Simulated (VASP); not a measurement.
# Se in VASP: further runs, part 2 of 2

VASP 6.6.1. Earlier steps stand in the parts before.

### 3 Relaxation of cell and atoms, PBE

This run uses another cell than the first one, of 29.37 Å³/atom.

Contents of INCAR:

```
SYSTEM = Se
PREC = Accurate ; ENCUT = 600
EDIFF = 1E-6 ; ISMEAR = 0
SIGMA = 0.1 ; LREAL = .FALSE.
LASPH = .TRUE. ; NELM = 60
ALGO = Normal ; ISIF = 3
LWAVE = .FALSE. ; LCHARG = .FALSE.
GGA = PE ; IBRION = 2
NSW = 90 ; EDIFFG = -0.04
```

Contents of KPOINTS:

```
Automatic mesh
0
G
  6 6 2
  0 0 0
```

Contents of POSCAR:

```
Se
1.0
    3.7523922065      0.0000000000      0.0000000000
   -1.8761961033      3.2496669758      0.0000000000
    0.0000000000      0.0000000000      9.6337302522
Se
4
Direct
    0.3333333333      0.6666666667      0.1610000000
    0.6666666667      0.3333333333      0.6610000000
    0.3333333333      0.6666666667      0.3390000000
    0.6666666667      0.3333333333      0.8390000000
```

Potentials or basis: VASP PAW PBE potentials, release 64 (Se).

On the command line:

```bash
> cat potpaw_PBE.64/Se/POTCAR > POTCAR
> mpirun -np 1 vasp_std > vasp.out
```

OUTCAR:

```text
SYSTEM = Se
   PREC = Accurate
   ENCUT = 600
   EDIFF = 1E-6
   ISMEAR = 0
   LREAL = .FALSE.
   LASPH = .TRUE.
   NELM = 60
   ISIF = 3
   GGA = PE
   IBRION = 2
   NSW = 90
   EDIFFG = -0.04

 ion  position               nearest neighbor table
   1  0.333  0.667  0.161-   3 1.71
   2  0.667  0.333  0.661-   4 1.71
   3  0.333  0.667  0.339-   1 1.71
   4  0.667  0.333  0.839-   2 1.71

  LATTYP: Found a hexagonal cell.
 ALAT       =     3.7523922065
 C/A-ratio  =     2.5673569611

  Lattice vectors:

 A1 = (   3.7523922065,   0.0000000000,   0.0000000000)
 A2 = (  -1.8761961033,   3.2496669758,   0.0000000000)
 A3 = (   0.0000000000,   0.0000000000,   9.6337302522)

Analysis of symmetry for initial positions (statically):
=====================================================================
 Subroutine PRICEL returns:
 Original cell was already a primitive cell.

 Routine SETGRP: Setting up the symmetry group for a
 hexagonal supercell.

 Subroutine GETGRP returns: Found 24 space group operations
 (whereof 12 operations were pure point group operations)
 out of a pool of 24 trial point group operations.

The static configuration has the point symmetry D_3d.
 The point group associated with its full space group is D_6h.

Analysis of symmetry for dynamics (positions and initial velocities):
=====================================================================
 Subroutine PRICEL returns:
 Original cell was already a primitive cell.

 Routine SETGRP: Setting up the symmetry group for a
 hexagonal supercell.

 Subroutine GETGRP returns: Found 24 space group operations
 (whereof 12 operations were pure point group operations)
 out of a pool of 24 trial point group operations.

The dynamic configuration has the point symmetry D_3d.
 The point group associated with its full space group is D_6h.

 Subroutine INISYM returns: Found 24 space group operations
 (whereof 12 operations are pure point group operations),
 and found     1 'primitive' translations

[... 125 lines left out ...]
   NGX = 15   NGY = 15   NGZ = 39

--------------------------------------- Ionic step        1  -------------------------------------------

 number of electron      24.0000001 magnetization

 Free energy of the ion-electron system (eV)
  ---------------------------------------------------
  ext. energy  EPLUGINS =         0.00000000
  ---------------------------------------------------
  free energy    TOTEN  =        -2.76191281 eV

  energy without entropy =       -2.74299290  energy(sigma->0) =       -2.75245285

------------------------ aborting loop because EDIFF is reached ----------------------------------------

  FORCE on cell =-STRESS in cart. coord.  units (eV):
  Direction    XX          YY          ZZ          XY          YZ          ZX
  --------------------------------------------------------------------------------------
  -------------------------------------------------------------------------------------
  Total       -3.3524818     -3.3524818    107.8557140      0.0000000     -0.0000000      0.0000000
  in kB      -45.7230765    -45.7230765   1470.9983193      0.0000000     -0.0000000      0.0000000
  external PRESSURE =     459.8507221 kB  Pullay stress =       0.0000000 kB
[... 95 lines left out ...]
  FREE ENERGIE OF THE ION-ELECTRON SYSTEM (eV)
  ---------------------------------------------------
  free  energy   TOTEN  =        -4.9218014560 eV

  energy  without entropy=       -4.9100563569  energy(sigma->0) =       -4.91592891

 E-fermi :  -0.2962     XC(G=0):  -4.6771

 val. band max:       -0.5110814359   @ k =   0.0000   0.0000   0.5000
 cond. band min:      -0.0614588956   @ k =   0.1667   0.0000   0.0000
 fundamental gap:      0.4496225403
 Fermi energy:        -0.2962026971

 k-point     1 :       0.0000    0.0000    0.0000
  band No.  band energies     occupation
      1     -19.5380      2.00000
      2     -19.5372      2.00000
      3      -9.6212      2.00000
      4      -9.6190      2.00000
      5      -6.4114      2.00000
      6      -6.4114      2.00000
[... 243 lines left out ...]
      3     -15.9928      2.00000
      4     -15.9928      2.00000
      5      -9.6638      2.00000
      6      -9.6638      2.00000
[... 8 lines left out ...]
     15       2.0933      0.00000
     16       2.0933      0.00000

[... ionic steps 4 to 11 ...]

--------------------------------------- Ionic step       12  -------------------------------------------

 number of electron      23.9999991 magnetization

------------------------ aborting loop because EDIFF is reached ----------------------------------------
[... 71 lines left out ...]
--------------------------------------- Ionic step       14  -------------------------------------------

 number of electron      23.9999989 magnetization

 Free energy of the ion-electron system (eV)
  ---------------------------------------------------
  ext. energy  EPLUGINS =         0.00000000
  ---------------------------------------------------
  free energy    TOTEN  =       -11.36953587 eV

  energy without entropy =      -11.35023443  energy(sigma->0) =      -11.35988515

 E-fermi :   1.3836     XC(G=0):  -7.3767

 val. band max:        1.3653109988   @ k =   0.5000   0.0000   0.5000
 cond. band min:       1.4234806194   @ k =   0.5000   0.0000   0.0000
 fundamental gap:      0.0581696206
 Fermi energy:         1.3835561195

 k-point     1 :       0.0000    0.0000    0.0000
  band No.  band energies     occupation
      1     -14.8806      2.00000
      2     -14.8787      2.00000
      3     -10.6143      2.00000
      4     -10.6010      2.00000
      5      -2.7597      2.00000
      6      -2.5879      2.00000
[... 286 lines left out ...]
  FREE ENERGIE OF THE ION-ELECTRON SYSTEM (eV)
  ---------------------------------------------------
  free  energy   TOTEN  =       -11.3695358727 eV

  energy  without entropy=      -11.3502344302  energy(sigma->0) =      -11.35988515

 reached required accuracy - stopping structural energy minimisation
```

CONTCAR:

```text
Se
   1.00000000000000
     3.3914156548232546    0.0000000000052201    0.0000000000000000
    -1.6957078274522963    2.9370521118725348   -0.0000000000000000
     0.0000000000000000   -0.0000000000000000   14.2177187553020463
  Se
     4
Direct
     0.3333333332999970    0.6666666667000030    0.0617172433431188
     0.6666666667000030    0.3333333332999970    0.5617172433431188
     0.3333333332999970    0.6666666667000030    0.4382827566568814
     0.6666666667000030    0.3333333332999970    0.9382827566568812

  0.00000000E+00  0.00000000E+00  0.00000000E+00
  0.00000000E+00  0.00000000E+00  0.00000000E+00
  0.00000000E+00  0.00000000E+00  0.00000000E+00
  0.00000000E+00  0.00000000E+00  0.00000000E+00
```

Run time: 11 min. Hardware: 1 thread of AMD EPYC 7R13, shared host; peak memory 0.23 GiB.

What came out:

```
Free energy                           : -11.3695 eV
Relaxed volume                        : 35.40 Å³/atom
Relaxed cell                          : a = 3.391 Å, b = 3.391 Å, c = 14.218 Å, α = 90.00°, β = 90.00°, γ = 120.00°
Space group after relaxing (to 0.1 Å) : P6_3/mmc (No. 194)
Energy gained by relaxing             : 2151.9 meV/atom
Ionic steps                           : 14
Pressure after relaxing               : 0.1 GPa
Largest force after relaxing          : 0.007 eV/Å
Band gap on the k mesh                : zero (bands 12 and 13 overlap by 0.49 eV)
```

Forces on the atoms (eV/Å):
```
Se   0.000  0.000  0.007
Se   0.000  0.000  0.007
Se   0.000  0.000 -0.007
Se   0.000  0.000 -0.007
```

The path:
| step | energy change (eV) | largest force (eV/Å) | pressure (GPa) | volume (Å³) |
| --- | --- | --- | --- | --- |
| 1 | 0.0000 | 31.0468 | 45.99 | 117.47 |
| 2 | 0.2289 | 3.2401 | 22.75 | 248.87 |
| 3 | -2.1599 | 4.8492 | 20.69 | 238.99 |
| 4 | -4.5920 | 4.2277 | 17.04 | 229.00 |
| 5 | -7.3617 | 1.2680 | 7.01 | 200.57 |
| 6 | -8.2607 | 0.1646 | -2.65 | 160.14 |
| 7 | -8.2680 | 0.0287 | -2.11 | 162.88 |
| 8 | -8.4202 | 0.4821 | -0.34 | 152.25 |
| 9 | -8.4408 | 0.7170 | 0.69 | 147.72 |
| 10 | -8.5727 | 0.4247 | 0.04 | 144.68 |
| 11 | -8.4504 | 0.7929 | -0.50 | 138.88 |
| 12 | -8.6069 | 0.0673 | -0.25 | 142.79 |
| 13 | -8.6072 | 0.0196 | -0.24 | 142.97 |
| 14 | -8.6076 | 0.0067 | 0.06 | 141.62 |

Final structure:
```
Se
1.0
     3.39142    0.00000    0.00000
    -1.69571    2.93705    0.00000
     0.00000    0.00000   14.21772
Se
4
Direct
  0.33333 0.66667 0.06172
  0.66667 0.33333 0.56172
  0.33333 0.66667 0.43828
  0.66667 0.33333 0.93828
```

Levels at points of the mesh, in eV from the Fermi level:
```
           k point  band 10  band 11  band 12  band 13  band 14  band 15
(0.00, 0.00, 0.00)    -1.17    -0.03     0.41     1.20     1.20     1.21
(0.50, 0.00, 0.00)    -3.01    -0.56    -0.44    -0.08     0.04     1.12
(0.00, 0.00, 0.50)    -1.17     0.19     0.19     1.20     1.20     1.20
(0.50, 0.00, 0.50)    -3.01    -0.50    -0.50    -0.02    -0.02     1.13
```

Caveat: the volume moved by over 15 % at a fixed basis, so the end points are rough; this functional lacks dispersion, which holds the molecules together, so the pressure and a relaxed volume are unreliable; this functional lacks dispersion, which binds layers or chains, so the pressure and a relaxed spacing across them are unreliable.

### 4 Single point, PBE

This run uses another cell than the first one, of 28.50 Å³/atom.

Contents of INCAR:

```
PREC = Accurate ; ENCUT = 520
EDIFF = 1E-6 ; ISMEAR = 0
SIGMA = 0.1 ; LREAL = F
LASPH = T ; NELM = 60
ALGO = Normal ; ISIF = 2
LWAVE = F ; LCHARG = F
GGA = PE ; NBANDS = 20
```

Contents of KPOINTS:

```
regular mesh
0
Gamma
  15 15 6
```

Contents of POSCAR:

```
Se
1.0
    3.4480570171      0.0000000000      0.0000000000
   -1.7240285085      2.9861049705      0.0000000000
    0.0000000000      0.0000000000     11.0736333537
Se
4
Direct
    0.3333333333      0.6666666667      0.1517113991
    0.6666666667      0.3333333333      0.6517113991
    0.3333333333      0.6666666667      0.3482886009
    0.6666666667      0.3333333333      0.8482886009
```

On the command line:

```bash
> cat potpaw_PBE.64/Se/POTCAR > POTCAR
> mpirun -np 1 vasp_std > vasp.out
```

Run time: 7.5 min. Hardware: 1 thread of AMD EPYC 7R13, shared host; peak memory 0.32 GiB.

The run converged. Its results:

| Item | Value |
| --- | --- |
| Free energy | -13.3238 eV |
| Pressure | 0.1 GPa |
| Largest force | 0.061 eV/Å |
| Band gap on the k mesh | zero (bands 12 and 13 overlap by 3.48 eV) |

Forces on the atoms (eV/Å):
```
Se   0.000  0.000 -0.061
Se   0.000  0.000 -0.061
Se   0.000  0.000  0.061
Se   0.000  0.000  0.061
```

Stress tensor (GPa, compression positive):
```
0.01 0.00 0.00
0.00 0.01 0.00
0.00 0.00 0.38
```

Levels at points of the mesh, in eV from the Fermi level:
```tsv
k point	band 10	band 11	band 12	band 13	band 14	band 15
(0.00, 0.00, 0.00)	-0.47	0.92	2.03	2.03	2.20	2.20
(0.00, 0.00, 0.50)	-0.51	2.11	2.11	2.11	2.11	2.49
```

Caveat: this functional lacks dispersion, which holds the molecules together, so the pressure and a relaxed volume are unreliable; this functional lacks dispersion, which binds layers or chains, so the pressure and a relaxed spacing across them are unreliable.

### 5 Relaxation of cell and atoms, PBE

This run uses another cell than the first one, of 38.03 Å³/atom.

Contents of INCAR:

```
PREC = Accurate
ENCUT = 600
EDIFF = 1E-6
ISMEAR = 0
SIGMA = 0.1
LREAL = False
LASPH = True
NELM = 100
ALGO = Normal
ISIF = 3
LWAVE = False
LCHARG = False
GGA = PE
IBRION = 2
NSW = 100
EDIFFG = -0.01
```

Contents of KPOINTS:

```
regular mesh
0
Gamma
  12 12 6
```

Contents of POSCAR:

```
Se
1.0
    4.4497557691      0.0000000000      0.0000000000
   -2.2248778845      3.8536015366      0.0000000000
    0.0000000000      0.0000000000      8.8717189754
Se
4
Direct
    0.0000000000      0.0000000000      0.2500000000
    0.0000000000      0.0000000000      0.7500000000
    0.3333333333      0.6666666667      0.7500000000
    0.6666666667      0.3333333333      0.2500000000
```

On the command line:

```bash
> cat potpaw_PBE.64/Se/POTCAR > POTCAR
> mpirun -np 1 vasp_std > vasp.out
```

Run time: 19 min. Hardware: 1 thread of AMD EPYC 7R13 (Zen 3), shared host; peak memory 0.39 GiB.

Results (log left out):

```
Free energy                           : -12.0688 eV
Relaxed volume                        : 34.74 Å³/atom
Relaxed cell                          : a = 4.476 Å, b = 4.476 Å, c = 8.008 Å, α = 90.00°, β = 90.00°, γ = 120.00°
Space group after relaxing (to 0.1 Å) : P6_3/mmc (No. 194)
Energy gained by relaxing             : 3.7 meV/atom
Ionic steps                           : 10
Pressure after relaxing               : 0.0 GPa
Band gap on the k mesh                : zero (bands 12 and 13 overlap by 1.05 eV)
```

Step by step:
```
step  energy change (eV)  largest force (eV/Å)  pressure (GPa)  volume (Å³)
   1              0.0000                0.0000            0.50       152.13
   2             -0.0041                0.0000           -0.31       154.76
   3             -0.0052                0.0000           -0.06       153.93
   4             -0.0054                0.0000           -0.06       153.69
   5             -0.0061                0.0000           -0.06       152.97
   6             -0.0074                0.0000           -0.05       151.53
   7             -0.0098                0.0000           -0.05       148.64
   8             -0.0136                0.0000           -0.03       142.87
   9             -0.0117                0.0000            0.10       131.34
  10             -0.0146                0.0000            0.00       138.94
```

Final structure:
```xyz
4
Lattice="4.4761 0.0000 0.0000 -2.2381 3.8764 0.0000 0.0000 0.0000 8.0075" Properties=species:S:1:pos:R:3 pbc="T T T"
Se    0.0000    0.0000    2.0019
Se    0.0000    0.0000    6.0056
Se    0.0000    2.5843    6.0056
Se    2.2381    1.2921    2.0019
```

Levels at points of the mesh, in eV from the Fermi level:
```csv
k point,band 10,band 11,band 12,band 13,band 14,band 15
"(0.00, 0.00, 0.00)",-2.83,0.01,0.01,0.11,0.11,0.46
"(0.50, 0.00, 0.00)",-2.31,-1.15,-0.87,1.51,1.52,2.85
"(0.00, 0.00, 0.50)",-3.68,0.05,0.05,0.05,0.05,0.71
"(0.50, 0.00, 0.50)",-2.46,-1.22,-1.22,1.52,1.52,2.88
```

Caveat: this functional lacks dispersion, which binds layers or chains, so the pressure and a relaxed spacing across them are unreliable.

### 6 The runs side by side

```tsv
task	cell	k mesh	cutoff (eV)	gap on the mesh (eV)	pressure (GPa)	relaxed volume (Å³/atom)	largest force (eV/Å)
relaxation of cell and atoms	relaxed from a = 3.642, b = 3.642, c = 10.011 Å, angles 90.0, 90.0, 120.0°, 4 atoms, atomic positions A	6 × 6 × 2	600	-	0.0	39.59	0.01
relaxation of cell and atoms	relaxed from a = 3.752, b = 3.752, c = 9.634 Å, angles 90.0, 90.0, 120.0°, 4 atoms, atomic positions B	6 × 6 × 2	600	none	0.1	35.40	0.01
single point	a = 3.448, b = 3.448, c = 11.074 Å, angles 90.0, 90.0, 120.0°, 4 atoms, atomic positions C	15 × 15 × 6	520	none	0.1	-	0.06
relaxation of cell and atoms	relaxed from a = 4.450, b = 4.450, c = 8.872 Å, angles 90.0, 90.0, 120.0°, 4 atoms, atomic positions D	12 × 12 × 6	600	none	0.0	34.74	-
```

Alike in all rows: level PBE; potentials or basis VASP PAW PBE potentials, release 64 (Se); no spin polarisation; smearing gaussian 0.1 eV.

Caveats: this functional lacks dispersion, which binds layers or chains, so the pressure and a relaxed spacing across them are unreliable; the volume moved by over 15 % at a fixed basis, so the end points are rough (at least some runs); this functional lacks dispersion, which holds the molecules together, so the pressure and a relaxed volume are unreliable (at least some runs); the highest band isn't always empty, so the run may have too few bands (at least some runs).

Absolute energies hang on the potentials; compare differences alone.

The gap in the log of VASP goes by the Fermi energy; the results here count the filled bands.

Follow-up:

The output of one of the VASP runs behind these results (Se, PBE, 6×6×2 mesh; its input isn't in this part, but step 6 uses its results) holds a warning:

```
Your highest band is occupied at some k-points! Unless you are
performing a calculation for an insulator or semiconductor, without
unoccupied bands, you have included TOO FEW BANDS!! Please increase
the parameter NBANDS in file INCAR to ensure that the highest band
is unoccupied at all k-points. It is always recommended to include
a few unoccupied bands to accelerate the convergence of
molecular-dynamics runs (even for insulators or semiconductors),
since the presence of unoccupied bands improves wavefunction
prediction and helps to suppress 'band-crossings'.
```

With 16 bands the highest one wasn't always empty. A run without an empty band can't tell whether further states should be occupied, and if they should, its results are off.

The run was repeated with this line in the INCAR, and nothing else changed:

```
NBANDS = 23
```

The warning no longer appears.

|  | first run | second run |
| --- | --- | --- |
| relaxed volume per atom (Å³) | 39.59 | 39.59 |

Here the values hardly move, which could only be known by checking.

Both runs used VASP 6.6.1, the later one in a build with local bug fixes. The second took 8.3 min on one core of an Intel Xeon Platinum 8375C, on a shared host.
